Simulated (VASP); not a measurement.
Set up this calculation in VASP 6.6.1, as the native input.

```yaml
Task: relaxation of cell and atoms
Functional: LDA
Potentials_or_basis: VASP PAW LDA potentials, release 64 (Fe)
Cutoff: 600 eV
k_mesh: 14 × 14 × 4
Occupations: fermi-dirac, width 0.1 eV
Spin: no spin polarisation
Dipole_correction: no
Further_INCAR_settings: ALGO = Normal; EDIFF = 1e-07; IBRION = 2; EDIFFG = -0.01; NSW = 80; ISIF = 3
```

The structure of Fe lies in POSCAR:

```
Fe
1.0
    2.5537576109      0.0000000000      0.0000000000
   -1.2768788055      2.2116189662      0.0000000000
    0.0000000000      0.0000000000      8.3405723573
Fe
4
Direct
    0.0000000000      0.0000000000      0.0000000000
    0.0000000000      0.0000000000      0.5000000000
    0.3333333333      0.6666666667      0.2500000000
    0.6666666667      0.3333333333      0.7500000000
```

This isn't the form of Fe at room conditions, which is bcc.

The input as run:

INCAR

```
ALGO = Normal
EDIFF = 1E-7
EDIFFG = -0.01
ENCUT = 600
GGA = CA
IBRION = 2
ISIF = 3
ISMEAR = -1
LASPH = True
LCHARG = False
LREAL = False
LWAVE = False
NELM = 100
NSW = 80
PREC = Accurate
SIGMA = 0.1
```

KPOINTS

```
k-points
0
Gamma
  14 14 4
```

Potentials or basis: VASP PAW LDA potentials, release 64 (Fe).

Command:

```sh
$ cat potpaw_LDA.64/Fe/POTCAR > POTCAR
$ mpirun -np 1 vasp_std > vasp.out
```

It gave:

```yaml
Relaxed_volume: 9.59 Å³/atom
Relaxed_cell: a = 2.396 Å, b = 2.396 Å, c = 7.712 Å, α = 90.00°, β = 90.00°, γ = 120.00°
Space_group_after_relaxing_to_0.1_Å: P6_3/mmc (No. 194)
Pressure_after_relaxing: 0.0 GPa
```

Caveat: the volume moved by over 15 % at a fixed basis, so the end points are rough; the highest band isn't always empty, so the run may have too few bands; the run has no spin polarisation.

Run time: 10 min on 1 thread of Intel Xeon 8259CL, with other jobs on the host, peak memory 0.21 GiB.

A closer look at the VASP input:

The output of the VASP run above holds a warning:

```
Your highest band is occupied at some k-points! Unless you are
performing a calculation for an insulator or semiconductor, without
unoccupied bands, you have included TOO FEW BANDS!! Please increase
the parameter NBANDS in file INCAR to ensure that the highest band
is unoccupied at all k-points. It is always recommended to include
a few unoccupied bands to accelerate the convergence of
molecular-dynamics runs (even for insulators or semiconductors),
since the presence of unoccupied bands improves wavefunction
prediction and helps to suppress 'band-crossings'.
```

With 20 bands the highest one wasn't always empty. A run without an empty band can't tell whether further states should be occupied, and if they should, its results are off.

So the calculation was run again with this line in the INCAR, and nothing else changed:

```
NBANDS = 28
```

The warning no longer appears.

|  | first run | second run |
| --- | --- | --- |
| relaxed volume per atom (Å³) | 9.59 | 9.59 |
| relaxed length of the first cell vector (Å) | 2.396 | 2.396 |
| relaxed length of the third cell vector (Å) | 7.712 | 7.711 |

Here the values hardly move, which could only be known by checking.

Both runs used VASP 6.6.1, the later one in a build with local bug fixes. The second took 235 s on one core of an Intel Xeon 6975P-C, on a shared host.
